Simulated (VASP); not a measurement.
# BN (Qingsongite): GW quasiparticle gap, part 6 of 8

Wanted: how far GW moves the Kohn-Sham levels of BN (Qingsongite). The cell is of the zinc-blende type, one of the forms listed for this formula. The start is a cell from a database of measured crystal structures.

VASP 6.6.1, plane waves and PAW; the level of theory is named at each step.

So far, quasiparticle gap on the mesh (eV): step 3 (evGW0, evGW0 on PBE) 6.29; step 4 (evGW, evGW on PBE) 6.66. Also gap on the k-mesh (eV): step 2 (empty bands, functional PBE) 4.46.

### 5. QPGW0

This step: QPGW0 on PBE; plane waves and PAW (N_GW, B_GW) (VASP 6.6.1).

Here the orbitals are updated too, by diagonalising a Hermitian self-energy in the bands up to NBANDSGW.

The input, INCAR:

```
SYSTEM = BN
PREC = Accurate
ENCUT = 450
ISMEAR = 0
SIGMA = 0.01
LREAL = .FALSE.
GGA = PE
NBANDS = 80
ALGO = QPGW0
NELMGW = 4
ENCUTGW = 200
NOMEGA = 64
PRECFOCK = Fast
NBANDSGW = 24
LWAVE = .FALSE.
LCHARG = .FALSE.
```

The input, POSCAR:

```
BN
1.0
    0.0000000000      1.8075000000      1.8075000000
    1.8075000000      0.0000000000      1.8075000000
    1.8075000000      1.8075000000      0.0000000000
N B
1 1
Direct
    0.7500000000      0.7500000000      0.7500000000
    0.0000000000      0.0000000000      0.0000000000
```

The input, KPOINTS:

```
Automatic mesh
0
Gamma
6 6 6
0 0 0
```

PAW data sets: N_GW and B_GW (PBE family, release 64).

The run is started by

```console
> mpirun -np 8 vasp_std
```

Log:

```text
[banner, memory and clock lines left out]
running    8 mpi-ranks, on    1 nodes
 distrk:  each k-point on    8 cores,    1 groups
 distr:  one band on    1 cores,    8 groups

 POSCAR found type information on POSCAR N B
 POSCAR found :  2 types and       2 ions
 [... a notice as in an earlier step ...]

 [... a notice as in an earlier step ...]

 LDA part: xc-table for (Slater+PW92), standard interpolation
 found WAVECAR, reading the header
 POSCAR, INCAR and KPOINTS ok, starting setup
 FFT: planning ... GRIDC
 FFT: planning ... GRID_SOFT
 FFT: planning ... GRID
 reading WAVECAR
 the WAVECAR file was read successfully
 initial charge from wavefunction
 available memory per node:     45.83 GB, setting MAXMEM to     46933

 The Fermi energy was updated, please check that it is located mid-gap
 values below the HOMO (VB) or above the LUMO (CB) will cause erroneous energies
 E-fermi :   9.6950

 calculate exact exchange contribution
 the WAVEDER file was read successfully
energies w=
    0.000    0.000    0.877    0.000    1.753    0.000    2.624    0.000
    3.489    0.000    4.348    0.000    5.197    0.000    6.037    0.000
    6.866    0.000    7.684    0.000    8.491    0.000    9.287    0.000
   10.071    0.000   10.845    0.000   11.610    0.000   12.365    0.000
   13.113    0.000   13.854    0.000   14.589    0.000   15.320    0.000
   16.049    0.000   16.776    0.000   17.504    0.000   18.233    0.000
   18.967    0.000   19.707    0.000   20.454    0.000   21.212    0.000
   21.982    0.000   22.766    0.000   23.568    0.000   24.391    0.000
   25.238    0.000   26.112    0.000   27.017    0.000   27.959    0.000
   28.941    0.000   29.970    0.000   31.053    0.000   32.195    0.000
   33.409    0.000   34.701    0.000   36.085    0.000   37.575    0.000
   39.187    0.000   40.941    0.000   42.863    0.000   44.980    0.000
   47.330    0.000   49.959    0.000   52.924    0.000   56.300    0.000
   60.182    0.000   64.699    0.000   70.026    0.000   76.403    0.000
   84.178    0.000   93.864    0.000  106.258    0.000  122.667    0.000
  145.386    0.000  178.867    0.000  233.013    0.000  335.218    0.000
 responsefunction array rank=      88
 LDA part: xc-table for (Slater+PW92), standard interpolation

 min. memory requirement per mpi rank    112.7 MB, per node    901.3 MB

 allocating   8 responsefunctions rank=    88
 shmem allocating  64 responsefunctions rank=    88
 response function shared by NCSHMEM nodes    1
 Doing            8  frequencies on each core in blocks of           64
NQ=   1    0.0000    0.0000    0.0000,
|.........|.........|.........|.........|.........|.........|.........|.........
 performed        192000 updates of chi_q(r,r)
[... 27 lines left out ...]
 performed       4264000 updates of chi_q(r,r)
 total number of BLAS operations        188.90 Gflops
NQ=   9   -0.1667    0.1667    0.0000,
|.........|.........|.........|.........|.........|.........|.........|.........
 performed       4925000 updates of chi_q(r,r)
 total number of BLAS operations        215.56 Gflops
NQ=  10    0.3333    0.3333    0.0000,
|.........|.........|.........|.........|.........|.........|.........|.........
 performed       5378000 updates of chi_q(r,r)
 total number of BLAS operations        236.54 Gflops
NQ=  11    0.5000    0.3333    0.0000,
|.........|.........|.........|.........|.........|.........|.........|.........
 performed       6162000 updates of chi_q(r,r)
 total number of BLAS operations        272.77 Gflops
NQ=  12   -0.3333    0.3333    0.0000,
|.........|.........|.........|.........|.........|.........|.........|.........
 performed       6823000 updates of chi_q(r,r)
 total number of BLAS operations        307.48 Gflops
NQ=  13    0.5000    0.5000    0.0000,
|.........|.........|.........|.........|.........|.........|.........|.........
 performed       7130000 updates of chi_q(r,r)
 total number of BLAS operations        323.24 Gflops
NQ=  14    0.5000    0.3333    0.1667,
|.........|.........|.........|.........|.........|.........|.........|.........
 performed       8029000 updates of chi_q(r,r)
 total number of BLAS operations        364.80 Gflops
NQ=  15   -0.3333    0.3333    0.1667,
|.........|.........|.........|.........|.........|.........|.........|.........
 performed       8866000 updates of chi_q(r,r)
 total number of BLAS operations        403.52 Gflops
NQ=  16   -0.3333    0.5000    0.1667,
|.........|.........|.........|.........|.........|.........|.........|.........
 performed       9531000 updates of chi_q(r,r)
 total number of BLAS operations        434.25 Gflops
 resolving degeneracies of screened two electron integrals

 calculate QP shifts <psi_nk| G(iteration)W_0 |psi_nk>: iteration 1

 QP shifts <psi_nk| G(iteration)W_0 |psi_nk>: iteration 1
 NQ=           1  operations          48
 NQ=           2  operations           6
 NQ=           3  operations           6
 NQ=           4  operations          12
 NQ=           5  operations           8
 NQ=           6  operations           2
 NQ=           7  operations           2
 NQ=           8  operations           2
 NQ=           9  operations           4
 NQ=          10  operations           8
[...]
NQ=   4    0.5000    0.0000    0.0000,
|.........|.........|.........|.........|.........|.........|.........|.........
 performed       1459000 updates of chi_q(r,r)
 total number of BLAS operations         58.46 Gflops
NQ=   5    0.1667    0.1667    0.0000,
|.........|.........|.........|.........|.........|.........|.........|.........
 performed       1912000 updates of chi_q(r,r)
 total number of BLAS operations         77.28 Gflops
NQ=   6    0.3333    0.1667    0.0000,
|.........|.........|.........|.........|.........|.........|.........|.........
 performed       2696000 updates of chi_q(r,r)
 total number of BLAS operations        112.57 Gflops
NQ=   7    0.5000    0.1667    0.0000,
|.........|.........|.........|.........|.........|.........|.........|.........
 performed       3480000 updates of chi_q(r,r)
 total number of BLAS operations        150.73 Gflops
NQ=   8   -0.3333    0.1667    0.0000,
|.........|.........|.........|.........|.........|.........|.........|.........
 performed       4264000 updates of chi_q(r,r)
 total number of BLAS operations        188.90 Gflops
NQ=   9   -0.1667    0.1667    0.0000,
|.........|.........|.........|.........|.........|.........|.........|.........
 performed       4925000 updates of chi_q(r,r)
 total number of BLAS operations        215.56 Gflops
NQ=  10    0.3333    0.3333    0.0000,
|.........|.........|.........|.........|.........|.........|.........|.........
 performed       5378000 updates of chi_q(r,r)
 total number of BLAS operations        236.54 Gflops
NQ=  11    0.5000    0.3333    0.0000,
|.........|.........|.........|.........|.........|.........|.........|.........
 performed       6162000 updates of chi_q(r,r)
 total number of BLAS operations        272.77 Gflops
NQ=  12   -0.3333    0.3333    0.0000,
|.........|.........|.........|.........|.........|.........|.........|.........
 performed       6823000 updates of chi_q(r,r)
 total number of BLAS operations        307.48 Gflops
NQ=  13    0.5000    0.5000    0.0000,
|.........|.........|.........|.........|.........|.........|.........|.........
 performed       7130000 updates of chi_q(r,r)
 total number of BLAS operations        323.24 Gflops
NQ=  14    0.5000    0.3333    0.1667,
|.........|.........|.........|.........|.........|.........|.........|.........
 performed       8029000 updates of chi_q(r,r)
 total number of BLAS operations        364.80 Gflops
NQ=  15   -0.3333    0.3333    0.1667,
|.........|.........|.........|.........|.........|.........|.........|.........
 performed       8866000 updates of chi_q(r,r)
 total number of BLAS operations        403.52 Gflops
NQ=  16   -0.3333    0.5000    0.1667,
|.........|.........|.........|.........|.........|.........|.........|.........
 performed       9531000 updates of chi_q(r,r)
 total number of BLAS operations        434.25 Gflops
 resolving degeneracies of screened two electron integrals

 QP shifts <psi_nk| G(iteration)W_0 |psi_nk>: iteration 3
 NQ=           1  operations          48
 NQ=           2  operations           6
 NQ=           3  operations           6
 NQ=           4  operations          12
 NQ=           5  operations           8
 NQ=           6  operations           2
 NQ=           7  operations           2
 NQ=           8  operations           2
 NQ=           9  operations           4
 NQ=          10  operations           8
 NQ=          11  operations           2
 NQ=          12  operations           4
 NQ=          13  operations          16
 NQ=          14  operations           2
 NQ=          15  operations           2
 NQ=          16  operations           4
 allocating   8 responsefunctions rank=    88
 shmem allocating  64 responsefunctions rank=    88
 response function shared by NCSHMEM nodes    1
 Doing            8  frequencies on each core in blocks of           64
NQ=   1    0.0000    0.0000    0.0000,
|.........|.........|.........|.........|.........|.........|.........|.........
 performed        192000 updates of chi_q(r,r)
[... 3 lines left out ...]
 performed        645000 updates of chi_q(r,r)
 total number of BLAS operations         21.86 Gflops
NQ=   3    0.3333    0.0000    0.0000,
|.........|.........|.........|.........|.........|.........|.........|.........
 performed       1098000 updates of chi_q(r,r)
 total number of BLAS operations         41.74 Gflops
NQ=   4    0.5000    0.0000    0.0000,
|.........|.........|.........|.........|.........|.........|.........|.........
 performed       1459000 updates of chi_q(r,r)
 total number of BLAS operations         58.46 Gflops
NQ=   5    0.1667    0.1667    0.0000,
|.........|.........|.........|.........|.........|.........|.........|.........
 performed       1912000 updates of chi_q(r,r)
 total number of BLAS operations         77.28 Gflops
NQ=   6    0.3333    0.1667    0.0000,
|.........|.........|.........|.........|.........|.........|.........|.........
 performed       2696000 updates of chi_q(r,r)
 total number of BLAS operations        112.57 Gflops
NQ=   7    0.5000    0.1667    0.0000,
|.........|.........|.........|.........|.........|.........|.........|.........
 performed       3480000 updates of chi_q(r,r)
 total number of BLAS operations        150.73 Gflops
NQ=   8   -0.3333    0.1667    0.0000,
|.........|.........|.........|.........|.........|.........|.........|.........
 performed       4264000 updates of chi_q(r,r)
 total number of BLAS operations        188.90 Gflops
NQ=   9   -0.1667    0.1667    0.0000,
|.........|.........|.........|.........|.........|.........|.........|.........
 performed       4925000 updates of chi_q(r,r)
 total number of BLAS operations        215.56 Gflops
NQ=  10    0.3333    0.3333    0.0000,
|.........|.........|.........|.........|.........|.........|.........|.........
 performed       5378000 updates of chi_q(r,r)
 total number of BLAS operations        236.54 Gflops
NQ=  11    0.5000    0.3333    0.0000,
|.........|.........|.........|.........|.........|.........|.........|.........
 performed       6162000 updates of chi_q(r,r)
 total number of BLAS operations        272.77 Gflops
NQ=  12   -0.3333    0.3333    0.0000,
|.........|.........|.........|.........|.........|.........|.........|.........
 performed       6823000 updates of chi_q(r,r)
 total number of BLAS operations        307.48 Gflops
NQ=  13    0.5000    0.5000    0.0000,
|.........|.........|.........|.........|.........|.........|.........|.........
 performed       7130000 updates of chi_q(r,r)
 total number of BLAS operations        323.24 Gflops
NQ=  14    0.5000    0.3333    0.1667,
|.........|.........|.........|.........|.........|.........|.........|.........
 performed       8029000 updates of chi_q(r,r)
 total number of BLAS operations        364.80 Gflops
NQ=  15   -0.3333    0.3333    0.1667,
|.........|.........|.........|.........|.........|.........|.........|.........
 performed       8866000 updates of chi_q(r,r)
 total number of BLAS operations        403.52 Gflops
NQ=  16   -0.3333    0.5000    0.1667,
|.........|.........|.........|.........|.........|.........|.........|.........
 performed       9531000 updates of chi_q(r,r)
 total number of BLAS operations        434.25 Gflops
 resolving degeneracies of screened two electron integrals

 QP shifts <psi_nk| G(iteration)W_0 |psi_nk>: iteration 4
 NQ=           1  operations          48
 NQ=           2  operations           6
 NQ=           3  operations           6
 NQ=           4  operations          12
 NQ=           5  operations           8
 NQ=           6  operations           2
 NQ=           7  operations           2
 NQ=           8  operations           2
 NQ=           9  operations           4
 NQ=          10  operations           8
 NQ=          11  operations           2
 NQ=          12  operations           4
 NQ=          13  operations          16
 NQ=          14  operations           2
 NQ=          15  operations           2
 NQ=          16  operations           4
 entering main loop
```

Elapsed: 4.2 min, on 8 MPI ranks of Intel Xeon 6975P-C (Granite Rapids), shared host; peak memory 1.5 GiB.

Parts of OUTCAR (step 5):

```text
   NELECT =       8.0000    total number of electrons

 E-fermi :   9.6950

 QP shifts <psi_nk| G(iteration)W_0 |psi_nk>: iteration 1
 k-point   1 :       0.0000    0.0000    0.0000
  band No. DFT-energies  QP-energies  QP-e(diag)   sigma(DFT)    Z            occupation
      1     -12.7698     -14.8524     -14.8481     -15.4349       0.7798       2.0000
      2       7.4659       6.4760       6.5164       6.3130       0.8236       2.0000
      3       7.4659       6.4760       6.5164       6.3130       0.8236       2.0000
      4       7.4659       6.4760       6.5164       6.3130       0.8236       2.0000
      5      16.2837      17.5379      17.5417      17.7931       0.8334       0.0000
      6      16.2837      17.5379      17.5417      17.7931       0.8334       0.0000
      7      16.2837      17.5379      17.5417      17.7931       0.8334       0.0000
      8      17.8070      18.8357      18.8544      19.0933       0.8143       0.0000
    ...

     24      81.6922      81.6922      81.6922      81.6922       1.0000       0.0000

 k-point   2 :       0.1667    0.0000    0.0000
  band No. DFT-energies  QP-energies  QP-e(diag)   sigma(DFT)    Z            occupation
      1     -12.1008     -14.1217     -14.1103     -14.6920       0.7755       2.0000
      2       4.4523       3.1453       3.1963       2.9083       0.8135       2.0000
      3       6.8429       5.8031       5.8354       5.6192       0.8234       2.0000
      4       6.8429       5.8031       5.8354       5.6192       0.8234       2.0000
      5      16.8071      17.9035      17.9228      18.1541       0.8283       0.0000
      6      17.1956      18.5102      18.5176      18.7914       0.8284       0.0000
      7      17.1956      18.5102      18.5176      18.7914       0.8284       0.0000
      8      19.7010      21.0226      21.0324      21.3543       0.8053       0.0000
    ...

     24      81.8842      81.8842      81.8842      81.8842       1.0000       0.0000

 QP shifts <psi_nk| G(iteration)W_0 |psi_nk>: iteration 2
 k-point   1 :       0.0000    0.0000    0.0000
  band No. DFT-energies  QP-energies  QP-e(diag)   sigma(DFT)    Z            occupation
      1     -14.8524     -15.3183     -15.3137     -15.4449       0.7785       2.0000
      2       6.4760       6.2343       6.2730       6.2306       0.8270       2.0000
      3       6.4760       6.2343       6.2730       6.2306       0.8270       2.0000
      4       6.4760       6.2343       6.2730       6.2306       0.8270       2.0000
      5      17.5379      17.6675      17.6993      17.7307       0.8373       0.0000
      6      17.5379      17.6675      17.6993      17.7307       0.8373       0.0000
      7      17.5379      17.6675      17.6993      17.7307       0.8373       0.0000
      8      18.8357      18.9383      18.9531      18.9796       0.8161       0.0000
    ...

 QP shifts <psi_nk| G(iteration)W_0 |psi_nk>: iteration 3
 k-point   1 :       0.0000    0.0000    0.0000
  band No. DFT-energies  QP-energies  QP-e(diag)   sigma(DFT)    Z            occupation
      1     -15.3183     -15.4637     -15.4599     -15.5004       0.7774       2.0000
      2       6.2343       6.0821       6.1240       6.1011       0.8279       2.0000
      3       6.2343       6.0821       6.1240       6.1011       0.8279       2.0000
      4       6.2343       6.0821       6.1240       6.1011       0.8279       2.0000
      5      17.6675      17.6966      17.7252      17.7364       0.8377       0.0000
      6      17.6675      17.6966      17.7252      17.7364       0.8377       0.0000
      7      17.6675      17.6966      17.7252      17.7364       0.8377       0.0000
      8      18.9383      18.8891      18.8994      18.8907       0.8173       0.0000
    ...

 QP shifts <psi_nk| G(iteration)W_0 |psi_nk>: iteration 4
 k-point   1 :       0.0000    0.0000    0.0000
  band No. DFT-energies  QP-energies  QP-e(diag)   sigma(DFT)    Z            occupation
      1     -15.4637     -15.5092     -15.5054     -15.5175       0.7766       2.0000
      2       6.0821       6.0141       6.0503       6.0437       0.8279       2.0000
      3       6.0821       6.0141       6.0503       6.0437       0.8279       2.0000
      4       6.0821       6.0141       6.0503       6.0437       0.8279       2.0000
      5      17.6966      17.7041      17.7278      17.7338       0.8379       0.0000
      6      17.6966      17.7041      17.7278      17.7338       0.8379       0.0000
      7      17.6966      17.7041      17.7278      17.7338       0.8379       0.0000
      8      18.8891      18.8538      18.8647      18.8593       0.8175       0.0000
    ...

[... 16 parts as in an earlier step ...]

[... 29 further parts left out ...]
```

This step gave:

```yaml
quasiparticle_gap_on_the_mesh: 6.596 eV
smallest_direct_quasiparticle_gap_on_the_mesh: 11.69 eV
```

QP gap by iteration, by row:

```csv
iteration,gap (eV),direct gap (eV)
1,6.039,11.06
2,6.355,11.43
3,6.518,11.61
4,6.596,11.69
```

GW takes the gap from 4.458 to 6.596 eV. That is +303 meV against evGW0 on PBE. The last pass still moved it by +78 meV. The value holds for 80 bands, ENCUTGW = 200 eV and this mesh, and isn't shown to be converged in them.

### Rerun on a finer frequency grid

The main run discussed here is shown in an earlier part, not in this one.

One setting of the run of evGW0 on PBE for BN with 80 bands and a gap of 6.292 eV needs a second look, although the log doesn't warn of it: the frequency grid. With NOMEGA = 64 and the range left to VASP, the grid reaches 335 eV, and near 10 eV its points lie 0.78 eV apart. A coarse grid also brings a wide broadening, because the default CSHIFT goes as OMEGAMAX/NOMEGA, and that shifts the quasiparticle levels.

The cure is more frequencies, with the end of the grid's dense part (OMEGAMAX) set by hand. CSHIFT is fixed as well, or the broadening would change with every grid. After a fresh ground state and empty bands, the GW step runs with these changes:

```diff
-NOMEGA = 64
+NOMEGA = 384
+MAXMEM = 1400
+OMEGAMAX = 30
+CSHIFT = 0.2
```

MAXMEM only caps each rank's memory. One finer run alone wouldn't show convergence, so it is part of a series:

| run | NOMEGA | OMEGAMAX (eV) | CSHIFT (eV) | spacing near 10 eV (eV) | gap (eV) | wall time |
| --- | --- | --- | --- | --- | --- | --- |
| first run | 64 | default | default | 0.78 | 6.292 | 46 s |
| the same again | 64 | default | default | 0.78 | 6.292 | 2.4 min |
| test | 192 | 30 | 0.4 | 0.30 | 6.287 | 2.7 min |
| test | 192 | 30 | 0.2 | 0.30 | 6.276 | 2.6 min |
| rerun | 384 | 30 | 0.2 | 0.15 | 6.277 | 3.1 min |

Doubling the grid from 192 to 384 points moves the gap by 1 meV. Halving the broadening from 0.4 to 0.2 eV moves it by 11 meV. So the frequency integration is now good to about 0.02 eV. The first run was on 8 MPI ranks of Intel Xeon 6975P-C (Granite Rapids), shared host. The new runs used another build of VASP 6.6.1, on 8 MPI ranks of AMD EPYC (Zen 4) in a virtual machine, shared host.

Each of these GW runs was repeated in this way:

| run | first gap (eV) | rerun (eV) | change (eV) | direct gap (eV) | NOMEGA | last doubling (eV) | wall time, on various hosts |
| --- | --- | --- | --- | --- | --- | --- | --- |
| evGW0 on PBE | 6.292 | 6.277 | -0.016 | 11.348 → 11.333 | 64 → 384 | +0.001 | 46 s (8 ranks) → 3.1 min (8 ranks) |
| evGW on PBE | 6.658 | 6.653 | -0.005 | 11.776 → 11.770 | 64 → 384 | 0.000 | 48 s (8 ranks) → 2.1 min (8 ranks) |
| QPGW0 on PBE (step 5) | 6.596 | 6.563 | -0.032 | 11.690 → 11.663 | 64 → 768 | +0.004 | 4.2 min (8 ranks) → 8.6 min (8 ranks) |

The gaps move by -0.032 to -0.005 eV. The reruns' values replace the first ones, but for the doubts below. Any other number above that rests on the quasiparticle levels is still that of the coarse grid. The reruns keep the bands, response cutoff and k mesh of the first, so they say nothing about convergence in those.

- EvGW on PBE. The last of its 4 passes still moves the gap by 0.03 eV, so it hasn't reached self-consistency.
- QPGW0 on PBE (step 5). Iterated levels are sensitive to grid and broadening: over the finer runs of its series the gap ranges from 6.54 to 6.57 eV and the direct gap from 11.66 to 11.67 eV, so the rerun's is at least that uncertain. The last of its 4 passes still moves the gap by 0.08 eV, so it hasn't reached self-consistency.

(Part 6 of 8 ends here.)

[Lines on the potential files, build, host, timing and source positions are cut from VASP's logs without a mark.]

[Logs are printed without paths, hosts, clocks, repeated set-up lines and the standing remarks that a program may print on its own settings, such as how far it seeks lower states.]

[Hosts, paths, dates, database ids (printed as entryN), source tags and the programs' standing remarks are cut or masked in the printed files.]

[Pressures printed for these runs are not shown converged in the cutoff: they can be off by several GPa and have the wrong sign.]
